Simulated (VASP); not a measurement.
# Be6S in VASP: notebook

Runs on Be6S. Level: PBE. Tasks: relaxation of cell and atoms, single point.

Program: VASP 6.6.1. These are calculated values, not measurements. Logs are shortened: lines on timing, memory, paths and dates and some standing lists are left out, and cuts for length are marked.

## (1) The cell of the first run

The structure is tetragonal, space group I4/mmm (No. 139). Conventional cell: a = 5.653 Å, b = 5.653 Å, c = 5.598 Å, α = 90.00°, β = 90.00°, γ = 90.00°. Be (site symmetry m2m) has 1 S at 1.65 Å within 2.2 Å. Be (site symmetry 4mm) has 1 S at 1.61 Å within 2.1 Å. S (site symmetry 4/mmm) has 6 Be at 1.61 to 1.65 Å within 2.1 Å.

The cell was generated, and may not be a known phase.

## (2) Relaxation of cell and atoms, PBE

The input, INCAR:

```
ALGO = Normal
EDIFF = 1E-7
EDIFFG = -0.08
ENCUT = 600
GGA = PE
GGA_COMPAT = False
IBRION = 2
ISIF = 3
ISMEAR = 0
LASPH = True
LCHARG = False
LREAL = False
LWAVE = False
NELM = 120
NELMIN = 4
NSW = 36
PREC = Accurate
SIGMA = 0.2
```

The input, KPOINTS:

```
k-points
0
Gamma
  4 4 4
```

The input, POSCAR:

```
Be6S
1.0
   -2.8262857900      2.8262857900      2.7990720100
    2.8262857900     -2.8262857900      2.7990720100
    2.8262857900      2.8262857900     -2.7990720100
Be S
6 1
Direct
    0.0000000000      0.7085205900      0.7085205900
    0.0000000000      0.2914794100      0.2914794100
    0.7116465600      0.7116465600      0.0000000000
    0.2883534400      0.2883534400      0.0000000000
    0.7085205900      0.0000000000      0.7085205900
    0.2914794100      0.0000000000      0.2914794100
    0.0000000000      0.0000000000      0.0000000000
```

Potentials or basis: VASP PAW PBE potentials, release 64 (Be, S).

Command:

```
$ cat potpaw_PBE.64/Be/POTCAR potpaw_PBE.64/S/POTCAR > POTCAR
$ mpirun -np 1 vasp_std > vasp.out
```

OUTCAR:

```text
EDIFF = 1E-7
   EDIFFG = -0.08
   ENCUT = 600
   GGA = PE
   IBRION = 2
   ISIF = 3
   ISMEAR = 0
   LASPH = True
   LREAL = False
   NELM = 120
   NELMIN = 4
   NSW = 36
   PREC = Accurate

 ion  position               nearest neighbor table
   1  0.000  0.709  0.709-   7 1.65   3 2.31   4 2.31   5 2.33   6 2.33   2 2.36
   2  0.000  0.291  0.291-   7 1.65   4 2.31   3 2.31   5 2.33   6 2.33   1 2.36
   3  0.712  0.712  0.000-   7 1.61   2 2.31   1 2.31   5 2.31   6 2.31   4 2.37
   4  0.288  0.288  0.000-   7 1.61   6 2.31   2 2.31   1 2.31   5 2.31   3 2.37
   5  0.709  0.000  0.709-   7 1.65   3 2.31   4 2.31   2 2.33   1 2.33   6 2.36
   6  0.291  0.000  0.291-   7 1.65   4 2.31   3 2.31   1 2.33   2 2.33   5 2.36
   7  0.000  0.000  0.000-   3 1.61   4 1.61   1 1.65   2 1.65   5 1.65   6 1.65

  LATTYP: Found a body centered tetragonal cell.
 ALAT       =     5.6525715800
 C/A-ratio  =     0.9903711861

  Lattice vectors:

 A1 = (  -2.8262857900,   2.8262857900,   2.7990720100)
 A2 = (   2.8262857900,  -2.8262857900,   2.7990720100)
 A3 = (   2.8262857900,   2.8262857900,  -2.7990720100)

Analysis of symmetry for initial positions (statically):
=====================================================================
 Subroutine PRICEL returns:
 Original cell was already a primitive cell.

 Routine SETGRP: Setting up the symmetry group for a
 body centered tetragonal supercell.

 Subroutine GETGRP returns: Found 16 space group operations
 (whereof 16 operations were pure point group operations)
 out of a pool of 16 trial point group operations.

The static configuration has the point symmetry D_4h.

Analysis of symmetry for dynamics (positions and initial velocities):
=====================================================================
 Subroutine PRICEL returns:
 Original cell was already a primitive cell.

 Routine SETGRP: Setting up the symmetry group for a
 body centered tetragonal supercell.

 Subroutine GETGRP returns: Found 16 space group operations
 (whereof 16 operations were pure point group operations)
 out of a pool of 16 trial point group operations.

The dynamic configuration has the point symmetry D_4h.

 Subroutine INISYM returns: Found 16 space group operations
 (whereof 16 operations are pure point group operations),
 and found     1 'primitive' translations

----------------------------------------------------------------------------------------

                                     Primitive cell

  volume of cell :      89.4347

  direct lattice vectors                    reciprocal lattice vectors
    -2.826285790  2.826285790  2.799072010     0.000000000  0.176910630  0.178630631
     2.826285790 -2.826285790  2.799072010     0.176910630  0.000000000  0.178630631
     2.826285790  2.826285790 -2.799072010     0.176910630  0.176910630  0.000000000

  length of vectors
     4.879609293  4.879609293  4.879609293     0.251408579  0.251408579  0.250189412

  position of ions in fractional coordinates (direct lattice)
     0.000000000  0.708520590  0.708520590
     0.000000000  0.291479410  0.291479410
     0.711646560  0.711646560  0.000000000
     0.288353440  0.288353440  0.000000000
     0.708520590  0.000000000  0.708520590
     0.291479410  0.000000000  0.291479410
     0.000000000  0.000000000  0.000000000

  ion indices of the primitive-cell ions
   primitive index   ion index
                 1           1
                 2           2
                 3           3
                 4           4
                 5           5
                 6           6
                 7           7

----------------------------------------------------------------------------------------

 KPOINTS: k-points

Automatic generation of k-mesh.
 Grid dimensions read from file:
 generate k-points for:    4    4    4

 Generating k-lattice:

  Cartesian coordinates                     Fractional coordinates (reciprocal lattice)
     0.000000000  0.044227658  0.044657658     0.250000000  0.000000000  0.000000000
     0.044227658  0.000000000  0.044657658     0.000000000  0.250000000  0.000000000
     0.044227658  0.044227658  0.000000000     0.000000000  0.000000000  0.250000000

  Length of vectors
     0.062852145  0.062852145  0.062547353

  Shift w.r.t. Gamma in fractional coordinates (k-lattice)
     0.000000000  0.000000000  0.000000000

 Subroutine IBZKPT returns following result:
 ===========================================

 Found     13 irreducible k-points:

 Following reciprocal coordinates:
            Coordinates               Weight
  0.000000  0.000000  0.000000      1.000000
  0.250000  0.000000  0.000000      8.000000
  0.500000  0.000000  0.000000      4.000000
  0.250000  0.250000  0.000000      8.000000
  0.500000  0.250000 -0.000000     16.000000
 -0.250000  0.250000  0.000000      4.000000
  0.500000  0.500000  0.000000      2.000000
  0.250000  0.250000  0.250000      2.000000
 -0.250000  0.250000  0.250000      4.000000
[... 75 lines left out ...]

 val. band max:        4.1088885168   @ k =  -0.2500   0.5000   0.2500
 cond. band min:       4.2890282780   @ k =   0.5000   0.5000   0.0000
 fundamental gap:      0.1801397612
 Fermi energy:         4.2173668371

 k-point     1 :       0.0000    0.0000    0.0000
  band No.  band energies     occupation
      1     -15.1056      2.00000
      2      -5.5806      2.00000
      3      -5.5806      2.00000
      4      -5.5617      2.00000
      5      -1.5360      2.00000
      6       2.3124      2.00000
      7       2.3124      2.00000
      8       2.3308      2.00000
      9       4.7425      0.00020
     10       4.7743      0.00008
     11       5.0009      0.00000
     12       5.0692      0.00000
     13       5.0692      0.00000

 k-point     2 :       0.2500    0.0000    0.0000
  band No.  band energies     occupation
      1     -15.0861      2.00000
      2      -5.8217      2.00000
      3      -5.6663      2.00000
      4      -5.5633      2.00000
      5      -0.8753      2.00000
      6       1.5346      2.00000
      7       1.6225      2.00000
      8       3.0827      2.00000
      9       3.8820      1.98229
     10       4.1010      1.58951
     11       6.3717      0.00000
     12       6.7867      0.00000
     13       7.1202      0.00000
[... 360 lines left out ...]
 POSITION                                       TOTAL-FORCE (eV/Angst)
 -----------------------------------------------------------------------------------
      3.89864      0.00000      0.00000         0.313868      0.000000      0.000000
      2.04121      0.00000      0.00000        -0.313868      0.000000      0.000000
      0.00000      0.00000      3.92750         0.000000      0.000000      0.191931
      0.00000      0.00000      2.05317         0.000000      0.000000     -0.191931
      0.00000      3.89864      0.00000         0.000000      0.313868      0.000000
      0.00000      2.04121      0.00000         0.000000     -0.313868      0.000000
      0.00000     -0.00000      0.00000         0.000000      0.000000      0.000000
 -----------------------------------------------------------------------------------
    total drift:                               -0.000000      0.000000      0.000000

  FREE ENERGIE OF THE ION-ELECTRON SYSTEM (eV)
  ---------------------------------------------------
  free  energy   TOTEN  =       -18.3907570060 eV

  energy  without entropy=      -18.3572153160  energy(sigma->0) =      -18.37398616

--------------------------------------- Ionic step        6  -------------------------------------------

 number of electron      18.0000000 magnetization

 Free energy of the ion-electron system (eV)
  ---------------------------------------------------
  ext. energy  EPLUGINS =         0.00000000
  ---------------------------------------------------
  free energy    TOTEN  =       -18.41420579 eV

  energy without entropy =      -18.37872424  energy(sigma->0) =      -18.39646502

 E-fermi :   3.9943     XC(G=0):  -8.8555

 val. band max:        3.5931766499   @ k =   0.5000   0.5000   0.2500
 cond. band min:       4.0658122530   @ k =   0.2500   0.2500   0.2500
 fundamental gap:      0.4726356031
 Fermi energy:         3.9943149323

 k-point     1 :       0.0000    0.0000    0.0000
  band No.  band energies     occupation
      1     -13.4137      2.00000
      2      -4.2238      2.00000
      3      -4.2238      2.00000
      4      -4.2094      2.00000
      5      -2.2689      2.00000
      6       2.5967      2.00000
      7       2.6249      2.00000
      8       3.2481      2.00000
      9       3.2481      2.00000
     10       3.2608      2.00000
     11       3.3403      2.00000
     12       3.3403      2.00000
     13       3.3501      1.99999

 k-point     2 :       0.2500    0.0000    0.0000
  band No.  band energies     occupation
      1     -13.3896      2.00000
      2      -4.6072      2.00000
      3      -4.3143      2.00000
      4      -4.2021      2.00000
      5      -1.5457      2.00000
      6       0.8156      2.00000
      7       1.7901      2.00000
      8       2.0552      2.00000
      9       3.5032      1.99948
     10       4.1544      0.25778
     11       4.4002      0.00410
     12       5.3058      0.00000
     13       5.4034      0.00000
[... 187 lines left out ...]
 VOLUME and BASIS-vectors are now :
 -----------------------------------------------------------------------------
  energy-cutoff  :      600.00
  volume of cell :      103.06
      direct lattice vectors                 reciprocal lattice vectors
    -2.949814610  2.949814610  2.961015878     0.000000000  0.169502178  0.168860965
     2.949814610 -2.949814610  2.961015878     0.169502178  0.000000000  0.168860965
     2.949814610  2.949814610 -2.961015878     0.169502178  0.169502178  0.000000000

 POSITION                                       TOTAL-FORCE (eV/Angst)
 -----------------------------------------------------------------------------------
      3.88235      0.00000      0.00000         0.059492      0.000000      0.000000
      2.01728      0.00000      0.00000        -0.059492     -0.000000      0.000000
      0.00000      0.00000      3.89737        -0.000000     -0.000000      0.024563
      0.00000      0.00000      2.02466        -0.000000     -0.000000     -0.024563
      0.00000      3.88235      0.00000        -0.000000      0.059492      0.000000
      0.00000      2.01728      0.00000        -0.000000     -0.059492      0.000000
      0.00000     -0.00000      0.00000        -0.000000      0.000000     -0.000000
 -----------------------------------------------------------------------------------
    total drift:                               -0.000000      0.000000      0.000000

  FREE ENERGIE OF THE ION-ELECTRON SYSTEM (eV)
  ---------------------------------------------------
  free  energy   TOTEN  =       -18.4142057866 eV

  energy  without entropy=      -18.3787242450  energy(sigma->0) =      -18.39646502

 reached required accuracy - stopping structural energy minimisation
```

Wall time 1.9 min (1 thread of Intel Xeon 8481C, shared host); peak memory 0.24 GiB.

Results:

| Property | Result |
| --- | --- |
| Free energy | -18.4142 eV |
| Relaxed volume | 14.72 Å³/atom |
| Relaxed cell | a = 5.116 Å, b = 5.116 Å, c = 5.116 Å, α = 109.57°, β = 109.57°, γ = 109.27° |
| Space group after relaxing (to 0.1 Å) | Im-3m (No. 229) |
| Energy gained by relaxing | 1116.4 meV/atom |
| Ionic steps | 6 |
| Pressure after relaxing | -0.4 GPa |
| Largest force after relaxing | 0.059 eV/Å |

Forces on the atoms (eV/Å):
```
Be   0.059  0.000  0.000
Be  -0.059  0.000  0.000
Be   0.000  0.000  0.025
Be   0.000  0.000 -0.025
Be   0.000  0.059  0.000
Be   0.000 -0.059  0.000
S    0.000  0.000  0.000
```

Step by step:
```
step  energy change (eV)  largest force (eV/Å)  pressure (GPa)  volume (Å³)
   1              0.0000                9.3432           31.91        89.43
   2             -6.0090                4.5257           -4.15       126.55
   3             -7.6403                0.7359           -4.15       111.88
   4             -7.7895                0.1959           -1.65       106.09
   5             -7.7911                0.3139           -1.34       105.50
   6             -7.8145                0.0595           -0.38       103.06
```

Final structure:
```
Be S
1.0
    -2.94981    2.94981    2.96102
     2.94981   -2.94981    2.96102
     2.94981    2.94981   -2.96102
Be S
6 1
Cartesian
  3.8824 0.0000 0.0000
  2.0173 0.0000 0.0000
  0.0000 0.0000 3.8974
  0.0000 0.0000 2.0247
  0.0000 3.8824 0.0000
  0.0000 2.0173 0.0000
  0.0000 0.0000 0.0000
```

Caveat: the k points lie up to 0.38 Å⁻¹ apart in the final cell; the volume moved by over 15 % at a fixed basis, so the end points are rough; the highest band isn't always empty, so the run may have too few bands; the relaxation stopped at a loose force limit of 0.08 eV/Å, so its end isn't a converged minimum.

## (3) Relaxation of cell and atoms, PBE

This run uses another cell than the first one, of 10.63 Å³/atom.

The input, INCAR:

```
SYSTEM = Be6S
  PREC = Accurate
  ENCUT = 600
  EDIFF = 1E-7
  ISMEAR = 0
  SIGMA = 0.2
  LREAL = .False.
  LASPH = .True.
  NELM = 120
  ALGO = Normal
  ISIF = 3
  LWAVE = .False.
  LCHARG = .False.
  GGA = PE
  IBRION = 2
  NSW = 36
  EDIFFG = -0.08
  GGA_COMPAT = .False.
  NELMIN = 4
```

The input, KPOINTS:

```
regular mesh
0
Gamma
  4 4 4
  0 0 0
```

The input, POSCAR:

```
Be6S
1.0
   -2.6493613200      2.6493613200      2.6493613200
    2.6493613200     -2.6493613200      2.6493613200
    2.6493613200      2.6493613200     -2.6493613200
Be S
6 1
Direct
    0.5000000000      0.2500000000      0.7500000000
    0.5000000000      0.7500000000      0.2500000000
    0.7500000000      0.5000000000      0.2500000000
    0.2500000000      0.5000000000      0.7500000000
    0.2500000000      0.7500000000      0.5000000000
    0.7500000000      0.2500000000      0.5000000000
    0.0000000000      0.0000000000      0.0000000000
```

Potentials or basis: VASP PAW PBE potentials, release 64 (Be, S).

Command:

```
$ cat potpaw_PBE.64/Be/POTCAR potpaw_PBE.64/S/POTCAR > POTCAR
$ mpirun -np 1 vasp_std > vasp.out
```

Wall time 59 s (1 thread of Intel Xeon 8481C, shared host); peak memory 0.24 GiB.

It converged, with:

```yaml
Free_energy: -16.3726 eV
Relaxed_volume: 14.35 Å³/atom
Relaxed_cell: a = 5.072 Å, b = 5.072 Å, c = 5.072 Å, α = 109.47°, β = 109.47°, γ = 109.47°
Space_group_after_relaxing_to_0.1_Å: Im-3m (No. 229)
Energy_gained_by_relaxing: 206.2 meV/atom
Ionic_steps: 4
Pressure_after_relaxing: -0.2 GPa
```

Step by step:
```tsv
step	energy change (eV)	largest force (eV/Å)	pressure (GPa)	volume (Å³)
1	0.0000	0.0000	22.49	74.38
2	-1.3310	0.0000	4.62	91.63
3	-1.4211	0.0000	-1.66	104.19
4	-1.4433	0.0000	-0.17	100.43
```

Final structure:
```
Be S
1.0
    -2.92817    2.92817    2.92817
     2.92817   -2.92817    2.92817
     2.92817    2.92817   -2.92817
Be S
6 1
Direct
  0.50000 0.25000 0.75000
  0.50000 0.75000 0.25000
  0.75000 0.50000 0.25000
  0.25000 0.50000 0.75000
  0.25000 0.75000 0.50000
  0.75000 0.25000 0.50000
  0.00000 0.00000 0.00000
```

Levels at points of the mesh, in eV from the Fermi level:
| k point | band 7 | band 8 | band 9 | band 10 | band 11 | band 12 |
| --- | --- | --- | --- | --- | --- | --- |
| (0.00, 0.00, 0.00) | -2.30 | -0.62 | -0.62 | -0.62 | -0.20 | -0.20 |
| (0.50, 0.00, 0.00) | -0.81 | -0.79 | -0.56 | 0.62 | 1.32 | 1.41 |
| (0.50, 0.50, 0.50) | -2.22 | 0.52 | 0.52 | 0.52 | 1.67 | 1.67 |

Caveat: the k points lie up to 0.38 Å⁻¹ apart in the final cell; the volume moved by over 15 % at a fixed basis, so the end points are rough; the highest band isn't always empty, so the run may have too few bands.

## (4) Single point, PBE

This run uses another cell than the first one, of 14.60 Å³/atom.

The input, INCAR:

```
  ALGO = Normal
  EDIFF = 1E-6
  ENCUT = 600
  GGA = PE
  GGA_COMPAT = False
  ISIF = 2
  ISMEAR = 0
  LASPH = True
  LCHARG = False
  LREAL = False
  LWAVE = False
  NBANDS = 18
  NELM = 120
  PREC = Accurate
  SIGMA = 0.2
```

The input, KPOINTS:

```
k-points
0
Gamma
  4 4 4
```

The input, POSCAR:

```
Be6S
1.0
   -2.9454621098      2.9454621098      2.9445152884
    2.9454621098     -2.9454621098      2.9445152884
    2.9454621098      2.9454621098     -2.9445152884
Be S
6 1
Direct
    0.0000000000      0.6585600698      0.6585600698
    0.0000000000      0.3414399302      0.3414399302
    0.6585995167      0.6585995167      0.0000000000
    0.3414004833      0.3414004833      0.0000000000
    0.6585600698      0.0000000000      0.6585600698
    0.3414399302      0.0000000000      0.3414399302
    0.0000000000      0.0000000000      0.0000000000
```

Command:

```
$ cat potpaw_PBE.64/Be/POTCAR potpaw_PBE.64/S/POTCAR > POTCAR
$ mpirun -np 1 vasp_std > vasp.out
```

Wall time 31 s (1 thread of Intel Xeon 8481C, shared host); peak memory 0.25 GiB.

The run converged. Its results:

* Free energy: -18.4165 eV
* Pressure: 0.0 GPa
* Largest force: 0.024 eV/Å
* Band gap on the k mesh: zero (bands 9 and 10 overlap by 1.39 eV)

Forces in eV/Å, atoms in the order of the input:
```
Be  -0.019  0.000  0.000
Be   0.019  0.000  0.000
Be   0.000  0.000 -0.024
Be   0.000  0.000  0.024
Be   0.000 -0.019  0.000
Be   0.000  0.019  0.000
S    0.000  0.000  0.000
```

Levels at points of the mesh, in eV from the Fermi level:
| k point | band 7 | band 8 | band 9 | band 10 | band 11 | band 12 |
| --- | --- | --- | --- | --- | --- | --- |
| (0.00, 0.00, 0.00) | -1.35 | -0.74 | -0.73 | -0.73 | -0.68 | -0.67 |
| (0.50, 0.00, 0.00) | -2.73 | -2.16 | 0.20 | 0.68 | 1.34 | 1.87 |
| (0.50, 0.50, 0.00) | -2.73 | -2.15 | 0.20 | 0.68 | 1.34 | 1.87 |
| (0.50, 0.50, 0.50) | -1.08 | -1.08 | -1.08 | -0.41 | 1.25 | 1.25 |

Caveat: the k points lie up to 0.38 Å⁻¹ apart, too coarse for converged energies and pressures of a metal.

## (5) The runs side by side

```csv
task,cell,pressure (GPa),relaxed volume (Å³/atom),largest force (eV/Å)
relaxation of cell and atoms,"relaxed from a = 4.880 Å, angles 109.2, 109.2, 110.0°, 7 atoms, atomic positions A",-0.4,14.72,0.06
relaxation of cell and atoms,"relaxed from a = 4.589 Å, angles 109.5°, 7 atoms, atomic positions B",-0.2,14.35,-
single point,"a = 5.101 Å, angles 109.5°, 7 atoms, atomic positions C",0.0,-,0.02
```

Alike in all rows: level PBE; potentials or basis VASP PAW PBE potentials, release 64 (Be, S); no spin polarisation; k mesh 4 × 4 × 4; cutoff (eV) 600; smearing gaussian 0.2 eV.

Caveats: all runs use coarse meshes; the volume moved by over 15 % at a fixed basis, so the end points are rough (at least some runs); the highest band isn't always empty, so the run may have too few bands (at least some runs); the relaxation stopped at a loose force limit of 0.08 eV/Å, so its end isn't a converged minimum (at least some runs).

Absolute energies hang on the potentials; compare differences alone.

The gap in the log of VASP goes by the Fermi energy; the results here count the filled bands.

A closer look at the VASP input:

The output of one of the VASP runs behind these results (Be6S, PBE, 4×4×4 mesh) holds a warning:

```
Your highest band is occupied at some k-points! Unless you are
performing a calculation for an insulator or semiconductor, without
unoccupied bands, you have included TOO FEW BANDS!! Please increase
the parameter NBANDS in file INCAR to ensure that the highest band
is unoccupied at all k-points. It is always recommended to include
a few unoccupied bands to accelerate the convergence of
molecular-dynamics runs (even for insulators or semiconductors),
since the presence of unoccupied bands improves wavefunction
prediction and helps to suppress 'band-crossings'.
```

With 13 bands the highest one wasn't always empty. A run without an empty band can't tell whether further states should be occupied, and if they should, its results are off.

So the calculation was run again with this line in the INCAR, all else as before:

```
NBANDS = 19
```

The warning no longer appears.

|  | first run | second run |
| --- | --- | --- |
| energy per atom, σ → 0 (eV) | -2.6281 | -2.6281 |
| relaxed volume per atom (Å³) | 14.72 | 14.72 |
| relaxed length of the first cell vector (Å) | 5.116 | 5.116 |

Here the values hardly move, which could only be known by checking.

Both runs used VASP 6.6.1, the later one in a build with local bug fixes. The second took 158 s on one core of an Intel Xeon Platinum 8375C, on a shared host.
